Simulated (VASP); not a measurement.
# In4Sb3As (Cm) in VASP: notebook

One crystal, In4Sb3As, is run at these levels: LDA, PBEsol; tasks: band structure.

Everything below comes from runs of VASP 6.6.1. Logs are shortened: lines on timing, memory, paths and dates and some standing lists are left out, and cuts for length are marked.

**1. The crystal as given**

The structure is monoclinic, space group Cm (No. 8). Conventional cell: a = 14.861 Å, b = 4.524 Å, c = 7.715 Å, α = 90.00°, β = 100.55°, γ = 90.00°. In (site symmetry m) has 1 As at 2.63 Å and 3 Sb at 2.79 Å as nearest neighbours. Around In (site symmetry m) lie 4 Sb at 2.76 to 2.78 Å. Around In (site symmetry m) lie 2 As at 2.67 Å and 2 Sb at 2.79 to 2.81 Å. In (site symmetry m) is surrounded by 1 As at 2.61 Å and 3 Sb at 2.77 to 2.78 Å. Sb (site symmetry m) has 4 In at 2.76 to 2.79 Å as nearest neighbours. Sb (site symmetry m) is surrounded by 4 In at 2.78 to 2.81 Å. Sb (site symmetry m) is surrounded by 4 In at 2.77 to 2.79 Å. Around As (site symmetry m) lie 4 In at 2.61 to 2.67 Å.

The cell comes from a database or a generator and needn't be the stable form of this composition.

**2. Band structure, LDA**

Contents of POSCAR:

```
In4Sb3As                                
1.0
   -3.1990333561      3.1990333562     -0.0000000001
   -3.1621414769     -6.3611748235      3.1414038796
    3.1723065454      3.1723065453      6.2762417267
  In              Sb              As            
     4     3     1
Direct
     0.1900677668295605    0.3801355336591007    0.0501063658784915
     0.9405362086218159    0.8810724172436469    0.3132952686241561
     0.6924584350070043    0.3849168700139657    0.5775639332126582
     0.4272220911395644    0.8544441822791868    0.8111543943002170
     0.9990500593208441    0.9981001186416881    0.9933780432808943
     0.7504242200069856    0.5008484400139585    0.2502555823138371
     0.5017544232693653    0.0035088465387434    0.5064178230025350
     0.2484867958048609    0.4969735916097101    0.7478285893872102
```

Contents of INCAR.step1:

```
SYSTEM = In4Sb3As
  PREC = Accurate
  ENCUT = 300
  EDIFF = 1E-6
  ISMEAR = 0
  SIGMA = 0.02
  LREAL = .False.
  LASPH = .True.
  NELM = 100
  ALGO = Normal
  ISIF = 2
  LWAVE = .False.
  LCHARG = .True.
  GGA = CA
  NBANDS = 46
  KPAR = 2
```

Contents of KPOINTS.step1:

```
Automatic mesh
0
Gamma
  4 4 3
  0 0 0
```

Contents of INCAR.step2:

```
SYSTEM = In4Sb3As
  PREC = Accurate
  ENCUT = 300
  EDIFF = 1E-6
  ISMEAR = 0
  SIGMA = 0.05
  LREAL = .False.
  LASPH = .True.
  NELM = 100
  ALGO = Normal
  ISIF = 2
  LWAVE = .False.
  LCHARG = .False.
  GGA = CA
  NBANDS = 46
  ICHARG = 11
  KPAR = 2
```

Contents of KPOINTS.step2:

```
path GYFLI,I1ZF1,YX1,XGN,MG
20
line-mode
reciprocal
 0.0000000000  0.0000000000  0.0000000000  G
 0.0000000000 -0.5000000000  1.0000000000  Y

 0.0000000000 -0.5000000000  1.0000000000  Y
 0.0000000000  0.2031250031  1.2812500004  F

 0.0000000000  0.2031250031  1.2812500004  F
 0.0000000000 -0.5000000000  0.5000000000  L

 0.0000000000 -0.5000000000  0.5000000000  L
 0.4687499998 -0.7343749999  0.5000000000  I

 0.5312500002 -0.2656250001 -0.5000000000  I1
 0.0000000000  0.0000000000 -0.5000000000  Z

 0.0000000000  0.0000000000 -0.5000000000  Z
 0.0000000000 -1.2031250031 -0.2812500004  F1

 0.0000000000 -0.5000000000  1.0000000000  Y
 0.3124999985 -0.6562499993  1.0000000000  X1

 0.6875000015 -0.3437500007  0.0000000000  X
 0.0000000000  0.0000000000  0.0000000000  G

 0.0000000000  0.0000000000  0.0000000000  G
 0.5000000000 -0.5000000000  0.5000000000  N

 0.5000000000 -0.5000000000  0.0000000000  M
 0.0000000000  0.0000000000  0.0000000000  G
```

Potentials or basis: VASP PAW LDA potentials, release 64 (In_d, Sb, As).

Launch:

```console
$ cat potpaw_LDA.64/In_d/POTCAR potpaw_LDA.64/Sb/POTCAR potpaw_LDA.64/As/POTCAR > POTCAR
$ cp INCAR.step1 INCAR
$ cp KPOINTS.step1 KPOINTS
$ mpirun -np 2 vasp_std > vasp.out
$ cp INCAR.step2 INCAR
$ cp KPOINTS.step2 KPOINTS
$ mpirun -np 2 vasp_std > vasp.out
```

OUTCAR:

```text
SYSTEM = In4Sb3As
   PREC = Accurate
   ENCUT = 300
   EDIFF = 1E-6
   ISMEAR = 0
   LREAL = .False.
   LASPH = .True.
   NELM = 100
   ISIF = 2
   GGA = CA
   ICHARG = 11

 ion  position               nearest neighbor table
   1  0.190  0.380  0.050-   8 2.63   5 2.79   6 2.79   6 2.79
   2  0.941  0.881  0.313-   5 2.76   7 2.77   7 2.77   6 2.78
   3  0.692  0.385  0.578-   8 2.67   8 2.67   7 2.79   6 2.81
   4  0.427  0.854  0.811-   8 2.61   5 2.77   5 2.77   7 2.78
   5  0.999  0.998  0.993-   2 2.76   4 2.77   4 2.77   1 2.79
   6  0.750  0.501  0.250-   2 2.78   1 2.79   1 2.79   3 2.81
   7  0.502  0.004  0.506-   2 2.77   2 2.77   4 2.78   3 2.79
   8  0.248  0.497  0.748-   4 2.61   1 2.63   3 2.67   3 2.67

  LATTYP: Found a base centered monoclinic cell.
 ALAT       =    14.8613855360
 B/A-ratio  =     0.3044208999
 C/A-ratio  =     0.5191177047
 COS(beta)  =    -0.1830687764

  Lattice vectors:

 A1 = (  -6.3611748330,  -3.1621414673,   3.1414038795)
 A2 = (  -3.1621414769,  -6.3611748235,   3.1414038796)
 A3 = (   3.1723065454,   3.1723065453,   6.2762417267)

Analysis of symmetry for initial positions (statically):
=====================================================================
 Subroutine PRICEL returns:
 Original cell was already a primitive cell.

 Routine SETGRP: Setting up the symmetry group for a
 base centered monoclinic supercell.

 Subroutine GETGRP returns: Found  2 space group operations
 (whereof  2 operations were pure point group operations)
 out of a pool of  4 trial point group operations.

The static configuration has the point symmetry C_1h.

Analysis of symmetry for dynamics (positions and initial velocities):
=====================================================================
 Subroutine PRICEL returns:
 Original cell was already a primitive cell.

 Routine SETGRP: Setting up the symmetry group for a
 base centered monoclinic supercell.

 Subroutine GETGRP returns: Found  2 space group operations
 (whereof  2 operations were pure point group operations)
 out of a pool of  4 trial point group operations.

The dynamic configuration has the point symmetry C_1h.

 Subroutine INISYM returns: Found  2 space group operations
 (whereof  2 operations are pure point group operations),
 and found     1 'primitive' translations

----------------------------------------------------------------------------------------

                                     Primitive cell

  volume of cell :     254.9682

  direct lattice vectors                    reciprocal lattice vectors
    -3.199033356  3.199033356 -0.000000000    -0.195670574  0.116923854  0.039802281
    -3.162141477 -6.361174823  3.141403880    -0.078746720 -0.078746720  0.079604561
     3.172306545  3.172306545  6.276241727     0.039414551  0.039414551  0.119487100

  length of vectors
     4.524116359  7.767374215  7.714808348     0.231392270  0.136890387  0.131849083

  position of ions in fractional coordinates (direct lattice)
     0.190067767  0.380135534  0.050106366
     0.940536209  0.881072417  0.313295269
     0.692458435  0.384916870  0.577563933
     0.427222091  0.854444182  0.811154394
     0.999050059  0.998100119  0.993378043
     0.750424220  0.500848440  0.250255582
     0.501754423  0.003508847  0.506417823
     0.248486796  0.496973592  0.747828589

  ion indices of the primitive-cell ions
   primitive index   ion index
                 1           1
                 2           2
                 3           3
                 4           4
                 5           5
                 6           6
                 7           7
                 8           8

----------------------------------------------------------------------------------------

 KPOINTS: path GYFLI,I1ZF1,YX1,XGN,MG

Interpolating k-points between supplied coordinates.

 Line segments in fractional coordinates (reciprocal lattice):
    0.000000  0.000000  0.000000  ...  0.000000 -0.500000  1.000000
    0.000000 -0.500000  1.000000  ...  0.000000  0.203125  1.281250
    0.000000  0.203125  1.281250  ...  0.000000 -0.500000  0.500000
    0.000000 -0.500000  0.500000  ...  0.468750 -0.734375  0.500000
    0.531250 -0.265625 -0.500000  ...  0.000000  0.000000 -0.500000
    0.000000  0.000000 -0.500000  ...  0.000000 -1.203125 -0.281250
    0.000000 -0.500000  1.000000  ...  0.312500 -0.656250  1.000000
    0.687500 -0.343750  0.000000  ...  0.000000  0.000000  0.000000
    0.000000  0.000000  0.000000  ...  0.500000 -0.500000  0.500000
    0.500000 -0.500000  0.000000  ...  0.000000  0.000000  0.000000

 Generated    20 points on each line segment, for a total of    200 k-points:

 Following reciprocal coordinates:
            Coordinates               Weight
  0.000000  0.000000  0.000000      0.005000
  0.000000 -0.026316  0.052632      0.005000
  0.000000 -0.052632  0.105263      0.005000
  0.000000 -0.078947  0.157895      0.005000
  0.000000 -0.105263  0.210526      0.005000
  0.000000 -0.131579  0.263158      0.005000
[... 16 lines left out ...]
  0.000000 -0.425987  1.029605      0.005000
  0.000000 -0.388980  1.044408      0.005000
 [... further k-points ...]
   k-points           NKPTS =    200   k-points in BZ     NKDIM =    200   number of bands    NBANDS=     46
   number of dos      NEDOS =    301   number of ions     NIONS =      8
   total plane-waves  NPLWV =  64512
   dimension x,y,z NGX =    28 NGY =   48 NGZ =   48
   dimension x,y,z NGXF=    56 NGYF=   96 NGZF=   96
   ions per type =               4   3   1
   NGX,Y,Z   is equivalent  to a cutoff of  10.29, 10.27, 10.34 a.u.
   NGXF,Y,Z  is equivalent  to a cutoff of  20.58, 20.55, 20.69 a.u.
 SYSTEM =  In4Sb3As
   PREC   = accura    normal or accurate (medium, high low for compatibility)
   ISTART =      0    job   : 0-new  1-cont  2-samecut
   ICHARG =     11    charge: 1-file 2-atom 10-const
   ISPIN  =      1    spin polarized calculation?
   LNONCOLLINEAR =      F non collinear calculations
   LSORBIT =      F    spin-orbit coupling
   LASPH  =      T    aspherical Exc in radial PAW
   ENCUT  =  300.0 eV  22.05 Ry    4.70 a.u.   6.39 10.97 10.90*2*pi/ulx,y,z
   NELM   =    100;   NELMIN=  2; NELMDL=  0     # of ELM steps
   EDIFF  = 0.1E-05   stopping-criterion for ELM
   LREAL  =      F    real-space projection
[... 7 lines left out ...]
   TEBEG  =    0.0;   TEEND  =   0.0 temperature during run
   PSTRESS=    0.0 pullay stress
   NELECT =      72.0000    total number of electrons
   NUPDOWN=      -1.0000    fix difference up-down
   EMIN   =  10.00;   EMAX   =-10.00  energy-range for DOS
   EFERMI =   0.00;   METHOD = LEGACY
   ISMEAR =     0;   SIGMA  =   0.05  broadening in eV -4-tet -1-fermi 0-gaus
   EFERMI_NEDOS =   21; number of points for ismear=-14 and -15
   IALGO  =     38    algorithm
   IMIX   =      4    mixing-type and parameters
     AMIX     =   0.40;   BMIX     =  1.00
     AMIX_MAG =   1.60;   BMIX_MAG =  1.00
  volume/ion in A,a.u.               =      31.87       215.08
  Fermi-wavevector in a.u.,A,eV,Ry     =   1.074048  2.029656 15.695396  1.153579
  Thomas-Fermi vector in A             =   2.209865
   LORBIT       =      0    0 simple, 1 ext, 2 COOP (PROOUT), +10 PAW based schemes
   GGA     = CA    functional components
   LHFCALC =     F    Hartree Fock is set to
   AEXX    =    0.0000 exact exchange contribution
   IVDW    =     0    specifies the selected vdW correction
   LEPSILON=     F    determine dielectric tensor
   LRPA    =     F    only Hartree local field effects (RPA)
 non-spin polarized calculation
 Gauss-broadening in eV      SIGMA  =   0.05
  energy-cutoff  :      300.00
  volume of cell :      254.97
 maximum number of plane-waves:      3034
 NGX is ok and might be reduce to    28

 number of electron      71.9999987 magnetization

 Free energy of the ion-electron system (eV)
  ---------------------------------------------------
  ext. energy  EPLUGINS =         0.00000000
  ---------------------------------------------------
  free energy    TOTEN  =       -29.55302870 eV

  energy without entropy =      -29.55103074  energy(sigma->0) =      -29.55202972

 E-fermi :   5.0144     XC(G=0):  -9.1568

 val. band max:        5.0086004120   @ k =   0.0263  -0.0263   0.0000
 cond. band min:       5.0265346907   @ k =   0.0000   0.0000   0.0000
 fundamental gap:      0.0179342787
 Fermi energy:         5.0144212928

 k-point     1 :       0.0000    0.0000    0.0000
  band No.  band energies     occupation
      1      -9.7404      2.00000
      2      -9.6753      2.00000
      3      -9.6349      2.00000
      4      -9.6260      2.00000
      5      -9.6036      2.00000
      6      -9.5759      2.00000
[... 38 lines left out ...]
     45       8.7669      0.00000
     46       8.8512      0.00000

 k-point     2 :       0.0000   -0.0263    0.0526
  band No.  band energies     occupation
      1      -9.7402      2.00000
      2      -9.6752      2.00000
      3      -9.6349      2.00000
      4      -9.6259      2.00000
      5      -9.6038      2.00000
      6      -9.5758      2.00000
[... 38 lines left out ...]
     45       8.8780      0.00000
     46       8.9024      0.00000

 k-point     3 :       0.0000   -0.0526    0.1053
  band No.  band energies     occupation
      1      -9.7398      2.00000
      2      -9.6749      2.00000
      3      -9.6348      2.00000
      4      -9.6257      2.00000
      5      -9.6046      2.00000
      6      -9.5756      2.00000
[... 38 lines left out ...]
     45       8.8367      0.00000
     46       8.9519      0.00000

 k-point     4 :       0.0000   -0.0789    0.1579
  band No.  band energies     occupation
      1      -9.7392      2.00000
      2      -9.6743      2.00000
      3      -9.6347      2.00000
      4      -9.6251      2.00000
      5      -9.6057      2.00000
      6      -9.5753      2.00000
[... 920 lines left out ...]
     45       8.8489      0.00000
     46       8.9096      0.00000

 k-point    23 :       0.0000   -0.4260    1.0296
  band No.  band energies     occupation
      1      -9.7441      2.00000
      2      -9.6723      2.00000
      3      -9.6369      2.00000
      4      -9.6251      2.00000
      5      -9.6011      2.00000
      6      -9.5801      2.00000
[... 38 lines left out ...]
     45       8.8602      0.00000
     46       8.9333      0.00000

 k-point    24 :       0.0000   -0.3890    1.0444
  band No.  band energies     occupation
      1      -9.7437      2.00000
      2      -9.6724      2.00000
      3      -9.6372      2.00000
      4      -9.6252      2.00000
      5      -9.6009      2.00000
      6      -9.5802      2.00000
[... 38 lines left out ...]
     45       8.8875      0.00000
     46       8.9111      0.00000

 [... further k-points ...]
[... 5 lines left out ...]
  --------------------------------------------------------------------------------------
  -------------------------------------------------------------------------------------
  Total        6.7710157      6.7710157      4.8677768     -6.0742090      0.5353969      0.5353970
  in kB       42.5479311     42.5479311     30.5882957    -38.1693140      3.3643446      3.3643450
  external PRESSURE =      38.5613860 kB  Pullay stress =       0.0000000 kB

 VOLUME and BASIS-vectors are now :
 -----------------------------------------------------------------------------
  energy-cutoff  :      300.00
  volume of cell :      254.97
      direct lattice vectors                 reciprocal lattice vectors
    -3.199033356  3.199033356 -0.000000000    -0.195670574  0.116923854  0.039802281
    -3.162141477 -6.361174823  3.141403880    -0.078746720 -0.078746720  0.079604561
     3.172306545  3.172306545  6.276241727     0.039414551  0.039414551  0.119487100

 POSITION                                       TOTAL-FORCE (eV/Angst)
 -----------------------------------------------------------------------------------
     -1.65112     -1.65112      1.50864        -0.007752     -0.007752     -0.317680
     -4.80101     -1.60198      4.73412         0.014833      0.014833     -0.302773
     -1.60015      1.59888      4.83411         0.023215      0.023215     -0.233859
     -1.49534     -1.49534      7.77516         0.081863      0.081863     -0.338042
     -3.20083     -0.00180      9.37012        -0.065505     -0.065505      0.297546
     -3.19050      0.00854      3.14403        -0.007683     -0.007683      0.284285
     -0.00971      3.18932      3.18942        -0.016702     -0.016702      0.349536
      0.00592      0.00592      6.25475        -0.022268     -0.022268      0.260986
 -----------------------------------------------------------------------------------
    total drift:                               -0.006537     -0.000673      0.111423

  FREE ENERGIE OF THE ION-ELECTRON SYSTEM (eV)
  ---------------------------------------------------
  free  energy   TOTEN  =       -29.5530286973 eV

  energy  without entropy=      -29.5510307410  energy(sigma->0) =      -29.55202972
```

It took 10 min on 2 MPI ranks of AMD EPYC 7R43 (Zen 3), shared host; peak memory 0.78 GiB.

What came out:

| Property | Result |
| --- | --- |
| Band gap on the k mesh | 0.05 eV, direct |
| Band gap along the path | 0.02 eV, indirect (least direct gap 0.03 eV) |

Levels at the corners of the path, in eV from the valence-band top:
| point | band 34 | band 35 | band 36 | band 37 | band 38 | band 39 |
| --- | --- | --- | --- | --- | --- | --- |
| Γ | -0.55 | -0.08 | -0.04 | 0.02 | 0.57 | 1.53 |
| Y | -0.73 | -0.53 | -0.42 | 0.16 | 0.69 | 1.07 |
| Y | -0.73 | -0.53 | -0.42 | 0.16 | 0.69 | 1.07 |
| F | -0.95 | -0.84 | -0.79 | 0.91 | 1.35 | 1.61 |
| F | -0.95 | -0.84 | -0.79 | 0.91 | 1.35 | 1.61 |
| L | -1.72 | -0.88 | -0.58 | 1.09 | 1.64 | 1.68 |
| L | -1.72 | -0.88 | -0.58 | 1.09 | 1.64 | 1.68 |
| I | -2.06 | -1.34 | -1.23 | 1.29 | 1.34 | 1.56 |
| I1 | -2.06 | -1.34 | -1.23 | 1.29 | 1.34 | 1.56 |
| Z | -1.12 | -1.03 | -0.95 | 1.27 | 1.82 | 1.94 |
| Z | -1.12 | -1.03 | -0.95 | 1.27 | 1.82 | 1.94 |
| F1 | -0.95 | -0.84 | -0.79 | 0.91 | 1.35 | 1.61 |
| Y | -0.73 | -0.53 | -0.42 | 0.16 | 0.69 | 1.07 |
| X1 | -1.82 | -1.54 | -1.36 | 1.67 | 2.17 | 2.28 |
| X | -1.82 | -1.54 | -1.36 | 1.67 | 2.17 | 2.28 |
| Γ | -0.55 | -0.08 | -0.04 | 0.02 | 0.57 | 1.53 |
| Γ | -0.55 | -0.08 | -0.04 | 0.02 | 0.57 | 1.53 |
| N | -1.66 | -1.10 | -1.02 | 0.47 | 1.22 | 1.36 |
| M | -2.27 | -1.68 | -1.48 | 2.22 | 2.34 | 2.45 |
| Γ | -0.55 | -0.08 | -0.04 | 0.02 | 0.57 | 1.53 |

Caveat: the log is that of the step along the path at fixed density, whose energy, stress, charges and moments have no meaning; spin-orbit coupling is left out, which moves the levels of the heavy elements. LDA gaps usually lie below the measured ones, often by a third to a half.

(Part 1 of 2 ends here.)
